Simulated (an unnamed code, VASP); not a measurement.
# Ge (Germanium): VASP beside the unnamed code, part 2 of 2

Wanted: the spread between two codes on one cell, functional and k mesh. The cell is taken from a series of runs on this material, whose earlier steps may have relaxed, scaled, displaced or heated it; both programs get it as it stands.

VASP 6.6.1 and the unnamed code.

So far: The starting structure; the unnamed code: G0W0 gap, r2SCAN.

## 3. VASP: G0W0 gap, r2SCAN

Level of this step: G0W0 on r2SCAN; plane waves and PAW (Ge_d_GW) (VASP).

The same cell, functional and mesh now go to VASP, with its own data sets.

Lines of VASP's logs that name or quote its potential files are left out.

The run reads the wave functions of an earlier VASP run, which isn't shown here.

Input file INCAR:

```
SYSTEM = Ge
PREC = Accurate
ENCUT = 400
ISMEAR = 0
SIGMA = 0.01
LREAL = .FALSE.
METAGGA = R2SCAN
LASPH = .TRUE.
NBANDS = 184
ALGO = EVGW0
NELMGW = 1
ENCUTGW = 140
NOMEGA = 64
PRECFOCK = Fast
NBANDSGW = 24
LWAVE = .FALSE.
LCHARG = .FALSE.
```

Input file POSCAR:

```
Ge
1.0
    0.0000000000      2.7864763500      2.8289100000
    2.7864763500      0.0000000000      2.8289100000
    2.7864763500      2.7864763500      0.0000000000
Ge
2
Direct
    0.0000000000      0.0000000000      0.0000000000
    0.2500000000      0.2500000000      0.2500000000
```

Input file KPOINTS:

```
Automatic mesh
0
Gamma
6 6 6
0 0 0
```

Potentials, in the order of the species: Ge_d_GW (PBE family, release 64).

The run is started by

```console
mpirun -np 8 vasp_std
```

Numbers of over 12 decimals in the logs are rounded to 6 here.

Output:

```text
[banner, memory and clock lines left out]
running    8 mpi-ranks, on    1 nodes
 distrk:  each k-point on    8 cores,    1 groups
 distr:  one band on    1 cores,    8 groups

 POSCAR found type information on POSCAR Ge
 POSCAR found :  1 types and       2 ions
|                                                                             |
|           W    W    AA    RRRRR   N    N  II  N    N   GGGG   !!!           |
|           W    W   A  A   R    R  NN   N  II  NN   N  G    G  !!!           |
|           W    W  A    A  R    R  N N  N  II  N N  N  G       !!!           |
|           W WW W  AAAAAA  RRRRR   N  N N  II  N  N N  G  GGG   !            |
|           WW  WW  A    A  R   R   N   NN  II  N   NN  G    G                |
|           W    W  A    A  R    R  N    N  II  N    N   GGGG   !!!           |
|                                                                             |
|     For optimal performance we recommend to set                             |
|       NCORE = 2 up to number-of-cores-per-socket                            |
|     NCORE specifies how many cores store one orbital (NPAR=cpu/NCORE).      |
|     This setting can greatly improve the performance of VASP for DFT.       |
|     The default, NCORE=1 might be grossly inefficient on modern             |
|     multi-core architectures or massively parallel machines. Do your [...]  |
|     Unfortunately you need to use the default for GW and RPA                |
|     calculations (for HF NCORE is supported but not extensively tested      |
|     yet).                                                                   |
|                                                                             |

|                                                                             |
|               ----> ADVICE to this user running VASP <----                  |
|                                                                             |
|     You enforced a specific xc type in the INCAR file but a different       |
|     [... a line on the potential file left out ...]
|     I HOPE YOU KNOW WHAT YOU ARE DOING!                                     |
|                                                                             |

|                                                                             |
|           W    W    AA    RRRRR   N    N  II  N    N   GGGG   !!!           |
|           W    W   A  A   R    R  NN   N  II  NN   N  G    G  !!!           |
|           W    W  A    A  R    R  N N  N  II  N N  N  G       !!!           |
|           W WW W  AAAAAA  RRRRR   N  N N  II  N  N N  G  GGG   !            |
|           WW  WW  A    A  R   R   N   NN  II  N   NN  G    G                |
|           W    W  A    A  R    R  N    N  II  N    N   GGGG   !!!           |
|                                                                             |
|     The default for ENCUTGWSOFT is different in this version of VASP.       |
|     please manually set ENCUTGWSOFT =140 in the INCAR file.                 |
|                                                                             |

 LDA part: xc-table for (None), standard interpolation
 found WAVECAR, reading the header
 POSCAR, INCAR and KPOINTS ok, starting setup
 FFT: planning ... GRIDC
 FFT: planning ... GRID_SOFT
 FFT: planning ... GRID
 reading WAVECAR
 the WAVECAR file was read successfully
 initial charge from wavefunction

 The Fermi energy was updated, please check that it is located mid-gap
 values below the HOMO (VB) or above the LUMO (CB) will cause erroneous energies
 E-fermi :   3.2892

 calculate exact exchange contribution
 the WAVEDER file was read successfully
|                                                                             |
|           W    W    AA    RRRRR   N    N  II  N    N   GGGG   !!!           |
|           W    W   A  A   R    R  NN   N  II  NN   N  G    G  !!!           |
|           W    W  A    A  R    R  N N  N  II  N N  N  G       !!!           |
|           W WW W  AAAAAA  RRRRR   N  N N  II  N  N N  G  GGG   !            |
|           WW  WW  A    A  R   R   N   NN  II  N   NN  G    G                |
|           W    W  A    A  R    R  N    N  II  N    N   GGGG   !!!           |
|                                                                             |
|     Automatic setting of frequency mesh for GW failed. Frequency mesh       |
|     properly not suitable for determining QP energies. Consider             |
|     increasing number of kpoints.                                           |
|                                                                             |

energies w=
    0.000    0.000    0.289    0.000    0.578    0.000    0.865    0.000
    1.150    0.000    1.433    0.000    1.713    0.000    1.989    0.000
    2.262    0.000    2.532    0.000    2.797    0.000    3.059    0.000
    3.317    0.000    3.572    0.000    3.823    0.000    4.071    0.000
    4.317    0.000    4.561    0.000    4.803    0.000    5.044    0.000
    5.284    0.000    5.524    0.000    5.764    0.000    6.005    0.000
    6.248    0.000    6.493    0.000    6.740    0.000    6.991    0.000
    7.247    0.000    7.509    0.000    7.776    0.000    8.051    0.000
[...]
|.........|.........|.........|.........|.........|.........|.........|.........
 performed       3663000 updates of chi_q(r,r)
 total number of BLAS operations        818.06 Gflops
[... 16 lines left out ...]
NQ=   7    0.5000    0.1667    0.0000,
|.........|.........|.........|.........|.........|.........|.........|.........
 performed      14295000 updates of chi_q(r,r)
 total number of BLAS operations       3064.29 Gflops
NQ=   8   -0.3333    0.1667    0.0000,
|.........|.........|.........|.........|.........|.........|.........|.........
 performed      16665000 updates of chi_q(r,r)
 total number of BLAS operations       3580.62 Gflops
NQ=   9   -0.1667    0.1667    0.0000,
|.........|.........|.........|.........|.........|.........|.........|.........
 performed      18647000 updates of chi_q(r,r)
 total number of BLAS operations       3986.53 Gflops
NQ=  10    0.3333    0.3333    0.0000,
|.........|.........|.........|.........|.........|.........|.........|.........
 performed      20187000 updates of chi_q(r,r)
 total number of BLAS operations       4342.68 Gflops
NQ=  11    0.5000    0.3333    0.0000,
|.........|.........|.........|.........|.........|.........|.........|.........
 performed      22557000 updates of chi_q(r,r)
 total number of BLAS operations       4877.94 Gflops
NQ=  12   -0.3333    0.3333    0.0000,
|.........|.........|.........|.........|.........|.........|.........|.........
 performed      24539000 updates of chi_q(r,r)
 total number of BLAS operations       5347.03 Gflops
NQ=  13    0.5000    0.5000    0.0000,
|.........|.........|.........|.........|.........|.........|.........|.........
 performed      25832000 updates of chi_q(r,r)
 total number of BLAS operations       5660.24 Gflops
NQ=  14    0.1667    0.0000    0.1667,
|.........|.........|.........|.........|.........|.........|.........|.........
 performed      27805000 updates of chi_q(r,r)
 total number of BLAS operations       6090.00 Gflops
NQ=  15    0.3333    0.0000    0.1667,
|.........|.........|.........|.........|.........|.........|.........|.........
 performed      30740000 updates of chi_q(r,r)
 total number of BLAS operations       6698.80 Gflops
NQ=  16    0.5000    0.0000    0.1667,
|.........|.........|.........|.........|.........|.........|.........|.........
 performed      33675000 updates of chi_q(r,r)
 total number of BLAS operations       7346.01 Gflops
NQ=  17   -0.3333   -0.0000    0.1667,
|.........|.........|.........|.........|.........|.........|.........|.........
 performed      36610000 updates of chi_q(r,r)
 total number of BLAS operations       7970.03 Gflops
NQ=  18   -0.1667   -0.0000    0.1667,
|.........|.........|.........|.........|.........|.........|.........|.........
 performed      39192000 updates of chi_q(r,r)
 total number of BLAS operations       8498.95 Gflops
NQ=  19    0.5000    0.3333    0.1667,
|.........|.........|.........|.........|.........|.........|.........|.........
 performed      41774000 updates of chi_q(r,r)
 total number of BLAS operations       9047.88 Gflops
NQ=  20   -0.3333    0.3333    0.1667,
|.........|.........|.........|.........|.........|.........|.........|.........
 performed      44709000 updates of chi_q(r,r)
 total number of BLAS operations       9702.91 Gflops
NQ=  21   -0.1667    0.3333    0.1667,
|.........|.........|.........|.........|.........|.........|.........|.........
 performed      47079000 updates of chi_q(r,r)
 total number of BLAS operations      10219.23 Gflops
NQ=  22   -0.3333    0.5000    0.1667,
|.........|.........|.........|.........|.........|.........|.........|.........
 performed      49052000 updates of chi_q(r,r)
 total number of BLAS operations      10654.22 Gflops
NQ=  23    0.3333    0.0000    0.3333,
|.........|.........|.........|.........|.........|.........|.........|.........
 performed      51025000 updates of chi_q(r,r)
 total number of BLAS operations      11110.42 Gflops
NQ=  24    0.5000    0.0000    0.3333,
|.........|.........|.........|.........|.........|.........|.........|.........
 performed      53960000 updates of chi_q(r,r)
 total number of BLAS operations      11781.23 Gflops
NQ=  25   -0.3333   -0.0000    0.3333,
|.........|.........|.........|.........|.........|.........|.........|.........
 performed      56542000 updates of chi_q(r,r)
 total number of BLAS operations      12392.46 Gflops
NQ=  26    0.5000    0.1667    0.3333,
|.........|.........|.........|.........|.........|.........|.........|.........
 performed      59124000 updates of chi_q(r,r)
 total number of BLAS operations      12954.95 Gflops
NQ=  27   -0.3333    0.1667    0.3333,
|.........|.........|.........|.........|.........|.........|.........|.........
 performed      61706000 updates of chi_q(r,r)
 total number of BLAS operations      13538.07 Gflops
NQ=  28   -0.1667    0.5000    0.3333,
|.........|.........|.........|.........|.........|.........|.........|.........
 performed      63679000 updates of chi_q(r,r)
 total number of BLAS operations      13973.06 Gflops
NQ=  29    0.5000    0.0000    0.5000,
|.........|.........|.........|.........|.........|.........|.........|.........
 performed      65219000 updates of chi_q(r,r)
 total number of BLAS operations      14329.20 Gflops
NQ=  30   -0.3333    0.1667    0.5000,
|.........|.........|.........|.........|.........|.........|.........|.........
 performed      67077000 updates of chi_q(r,r)
 total number of BLAS operations      14729.06 Gflops
 resolving degeneracies of screened two electron integrals

 calculate QP shifts <psi_nk| G(iteration)W_0 |psi_nk>: iteration 1
 entering main loop
```

From OUTCAR (step 3):

```text
ion  position               nearest neighbor table
   1  0.000  0.000  0.000-   2 2.43   2 2.43   2 2.43   2 2.43
   2  0.250  0.250  0.250-   1 2.43   1 2.43   1 2.43   1 2.43

  LATTYP: Found a body centered tetragonal cell.
 ALAT       =     3.9406726454
 C/A-ratio  =     1.4357498095

 Subroutine GETGRP returns: Found 16 space group operations
 (whereof  8 operations were pure point group operations)

The static configuration has the point symmetry D_2d.
 The point group associated with its full space group is D_4h.

 Found     30 irreducible k-points:

   k-points           NKPTS =     30   k-points in BZ     NKDIM =    216   number of bands    NBANDS=    184

   dimension x,y,z NGX =    28 NGY =   28 NGZ =   28
   dimension x,y,z NGXF=    56 NGYF=   56 NGZF=   56

   ENCUT  =  400.0 eV  29.40 Ry    5.42 a.u.   6.48  6.48  6.43*2*pi/ulx,y,z

   NELECT =      28.0000    total number of electrons

  energy-cutoff  :      400.00
  volume of cell :       43.93
      direct lattice vectors                 reciprocal lattice vectors
     0.000000000  2.786476350  2.828910000    -0.179438092  0.179438092  0.176746521
     2.786476350  0.000000000  2.828910000     0.179438092 -0.179438092  0.176746521
     2.786476350  2.786476350  0.000000000     0.179438092  0.179438092 -0.176746521

 k-points in reciprocal lattice and weights: Automatic mesh
   0.00000000  0.00000000  0.00000000       0.005
   0.16666667  0.00000000  0.00000000       0.037
   0.33333333  0.00000000  0.00000000       0.037
   0.50000000  0.00000000  0.00000000       0.019
   0.16666667  0.16666667  0.00000000       0.009
   0.33333333  0.16666667  0.00000000       0.037
   0.50000000  0.16666667  0.00000000       0.037
  -0.33333333  0.16666667  0.00000000       0.037
  -0.16666667  0.16666667  0.00000000       0.019
[...]
0.50000000  0.00000000  0.50000000       0.009
  -0.33333333  0.16666667  0.50000000       0.019

 E-fermi :   3.2892

 QP shifts <psi_nk| G(iteration)W_0 |psi_nk>: iteration 1
 for sc-GW calculations column KS-energies equals QP-energies in previous step
 and V_xc(KS)=  KS-energies - (<T + V_ion + V_H > + <T+V_H+V_ion>^1  + <V_x>^1)
 k-point   1 :       0.0000    0.0000    0.0000
  band No.  KS-energies  QP-energies   sigma(KS)   V_xc(KS)     V^pw_x(r,r')   Z            occupation Imag(sigma)
    ...
     11     -10.5704     -10.5664     -11.9276     -11.9337     -18.0398       0.6610       2.0000       0.9456
     12       2.9042       2.5957     -12.6815     -12.2858     -13.2101       0.7798       2.0000       0.0670
     13       3.0329       2.7218     -12.6549     -12.2560     -13.1531       0.7800       2.0000       0.0659
     14       3.0329       2.7218     -12.6549     -12.2560     -13.1531       0.7800       2.0000       0.0659
     15       3.7096       4.1404     -11.9709     -12.5251      -8.2680       0.7774       0.0000      -0.0364
     16       5.6884       5.8147     -10.5677     -10.7317      -6.5558       0.7698       0.0000      -0.0765
     17       5.6884       5.8147     -10.5677     -10.7317      -6.5558       0.7698       0.0000      -0.0765
     18       5.7737       5.8911     -10.5639     -10.7164      -6.5373       0.7698       0.0000      -0.0767
    ...

 k-point   2 :       0.1667    0.0000    0.0000
  band No.  KS-energies  QP-energies   sigma(KS)   V_xc(KS)     V^pw_x(r,r')   Z            occupation Imag(sigma)
    ...
     11     -10.2069     -10.2146     -11.9743     -11.9627     -17.9392       0.6648       2.0000       0.9158
     12      -0.2132      -0.4094     -12.3238     -12.0636     -13.7388       0.7540       2.0000       0.1038
     13       2.3637       2.0638     -12.4150     -12.0287     -13.0569       0.7764       2.0000       0.0674
     14       2.4651       2.1663     -12.3993     -12.0145     -13.0137       0.7765       2.0000       0.0668
     15       4.3536       4.5797     -10.9984     -11.2891      -7.2529       0.7779       0.0000      -0.0557
     16       6.4590       6.5635     -10.7804     -10.9169      -6.5635       0.7651       0.0000      -0.0869
     17       6.4856       6.5849     -10.7588     -10.8886      -6.5356       0.7652       0.0000      -0.0869
     18       7.6697       7.7406     -11.1778     -11.2708      -6.6353       0.7625       0.0000      -0.1069
    ...

 k-point   3 :       0.3333    0.0000    0.0000
  band No.  KS-energies  QP-energies   sigma(KS)   V_xc(KS)     V^pw_x(r,r')   Z            occupation Imag(sigma)
    ...
     11      -9.1953      -9.2301     -12.1392     -12.0881     -17.6920       0.6805       2.0000       0.8236
     12      -3.3933      -3.5795     -11.9922     -11.7355     -15.0070       0.7252       2.0000       0.2709
     13       1.6397       1.3324     -12.2909     -11.8911     -13.2274       0.7687       2.0000       0.0750
     14       1.7728       1.4668     -12.2897     -11.8921     -13.1940       0.7695       2.0000       0.0742
     15       3.7773       3.9568     -10.7803     -11.0098      -7.1672       0.7818       0.0000      -0.0567
     16       7.0185       7.0687     -10.4207     -10.4865      -5.9973       0.7646       0.0000      -0.1049
     17       7.0794       7.1391     -10.4756     -10.5537      -6.0222       0.7634       0.0000      -0.1072
     18      10.6756      10.4713      -9.7989      -9.5280      -4.2734       0.7540       0.0000      -0.2734
    ...

 k-point   4 :       0.5000    0.0000    0.0000
  band No.  KS-energies  QP-energies   sigma(KS)   V_xc(KS)     V^pw_x(r,r')   Z            occupation Imag(sigma)
    ...
     11      -8.2951      -8.3453     -12.4018     -12.3295     -17.5823       0.6932       2.0000       0.7270
     12      -5.0437      -5.2081     -11.6583     -11.4289     -15.4474       0.7167       2.0000       0.4293
     13       1.3712       1.0603     -12.2687     -11.8631     -13.3227       0.7666       2.0000       0.0780
     14       1.5189       1.2087     -12.2749     -11.8708     -13.2946       0.7677       2.0000       0.0772
     15       3.5454       3.7164     -10.7738     -10.9924      -7.2156       0.7828       0.0000      -0.0562
     16       6.9677       6.9919     -10.1840     -10.2155      -5.7831       0.7669       0.0000      -0.1072
     17       7.0589       7.0915     -10.2240     -10.2666      -5.7845       0.7657       0.0000      -0.1103
     18      10.6655      10.1968      -7.8441      -7.2322      -2.5209       0.7660       0.0000      -0.2616
    ...

[... 4 further parts left out ...]
```

## 4. Comparison

Known differences besides the potentials themselves: VASP keeps PBE cores, the unnamed code makes them for the functional; fixed occupations in the unnamed code, narrow Gaussian smearing in VASP; the cutoff is 500 eV in the unnamed code and 400 eV in VASP; the unnamed code integrates over frequency by contour deformation, VASP on a grid of NOMEGA points; the unnamed code's G0W0 levels solve the quasiparticle equation, VASP's are linearised. Total energies have different zeros and are not compared.

Compared:

```tsv
quantity	unnamed code	VASP	difference
G0W0 gap on the mesh (eV)	0.87	0.99	-0.12
Kohn-Sham gap under it (eV)	0.52	0.51	+0.01
```

VASP's log warns that its frequency grid doesn't suit quasiparticle energies on this mesh.

## 5. Summary of results

```json
{
 "difference in G0W0 gap on the mesh (G0W0 gap, r2SCAN)": "-0.12 eV"
}
```

What this shows: The difference in G0W0 gap on the mesh is -0.12 eV (G0W0 gap, r2SCAN). How closely two codes agree says nothing of how well the functional describes the real material.

## Does the coarse frequency grid matter?

One thing was left open. The log of VASP's run of step 3 says:

```text
|     Automatic setting of frequency mesh for GW failed. Frequency mesh       |
|     properly not suitable for determining QP energies. Consider             |
|     increasing number of kpoints.                                           |
```

The input set NOMEGA = 64 and nothing else about the grid, which reaches 189 eV with a spacing of 0.37 eV near 10 eV. Its first step, 0.29 eV, is too large beside a starting gap of 0.51 eV. The warning suggests more k points, but the grid itself can be refined on the same mesh. A coarse grid also brings a wide broadening, because the default CSHIFT goes as OMEGAMAX/NOMEGA, and that shifts the quasiparticle levels.

The cure is more frequencies, with the end of the grid's dense part (OMEGAMAX) set by hand. CSHIFT is fixed as well, or the broadening would change with every grid. After a fresh ground state and empty bands, the GW step runs with these changes:

```diff
-NOMEGA = 64
+NOMEGA = 384
+KPAR = 2
+MAXMEM = 1400
+OMEGAMAX = 30
+CSHIFT = 0.2
```

MAXMEM only caps each rank's memory and KPAR shares the k points among the ranks. Started by `mpirun -np 16 vasp_std`, it gives these band edges in OUTCAR:

```text
 k-point   1 :       0.0000    0.0000    0.0000
  band No.  KS-energies  QP-energies   sigma(KS)   V_xc(KS)     V^pw_x(r,r')   Z            occupation Imag(sigma)
    ...
     14       3.0329       2.7327     -12.6425     -12.2560     -13.1531       0.7767       2.0000       0.0045
    ...
 k-point   4 :       0.5000    0.0000    0.0000
  band No.  KS-energies  QP-energies   sigma(KS)   V_xc(KS)     V^pw_x(r,r')   Z            occupation Imag(sigma)
    ...
     15       3.5454       3.7082     -10.7831     -10.9924      -7.2156       0.7784       0.0000      -0.0530
```

The series that tests it:

| run | NOMEGA | OMEGAMAX (eV) | CSHIFT (eV) | spacing near 10 eV (eV) | grid warning | gap (eV) |
| --- | --- | --- | --- | --- | --- | --- |
| first run | 64 | default | default | 0.37 | yes | 0.995 |
| the same again | 64 | default | default | 0.37 | yes | 0.995 |
| test | 192 | 30 | 0.4 | 0.19 | no | 0.996 |
| test | 192 | 30 | 0.2 | 0.19 | no | 0.977 |
| rerun | 384 | 30 | 0.2 | 0.15 | no | 0.976 |

Doubling the grid from 192 to 384 points moves the gap by 1 meV, and the warning is gone. Halving the broadening from 0.4 to 0.2 eV moves it by 19 meV. So the frequency integration is now good to about 0.02 eV. The first run was on 8 MPI ranks of AMD EPYC 7R43 (Zen 3), shared host. The new runs used another build of VASP 6.6.1, on 16 MPI ranks of AMD EPYC (Zen 4) in a virtual machine, shared host.

The gap goes from 0.995 to 0.976 eV. So the coarse grid happened to matter little here, which only the rerun could show. The reruns keep the bands, response cutoff and k mesh of the first, so they say nothing about convergence in those.

Beside the unnamed code, whose run is unchanged:

| quantity (eV) | unnamed code | VASP, first | VASP, rerun | difference, first | difference, rerun |
| --- | --- | --- | --- | --- | --- |
| G0W0 gap | 0.87 | 0.99 | 0.98 | -0.12 | -0.10 |

The two programs' G0W0 gaps were 0.12 eV apart, and now are 0.10 eV apart. Mending VASP's frequency grid hardly changes that.

[Lines on the potential files, build, host, timing and source positions are cut from VASP's logs without a mark.]

[Logs are printed without paths, hosts, clocks, repeated set-up lines and the standing remarks that a program may print on its own settings, such as how far it seeks lower states.]

[Hosts, paths, dates, database ids (printed as entryN), source tags and the programs' standing remarks are cut or masked in the printed files.]
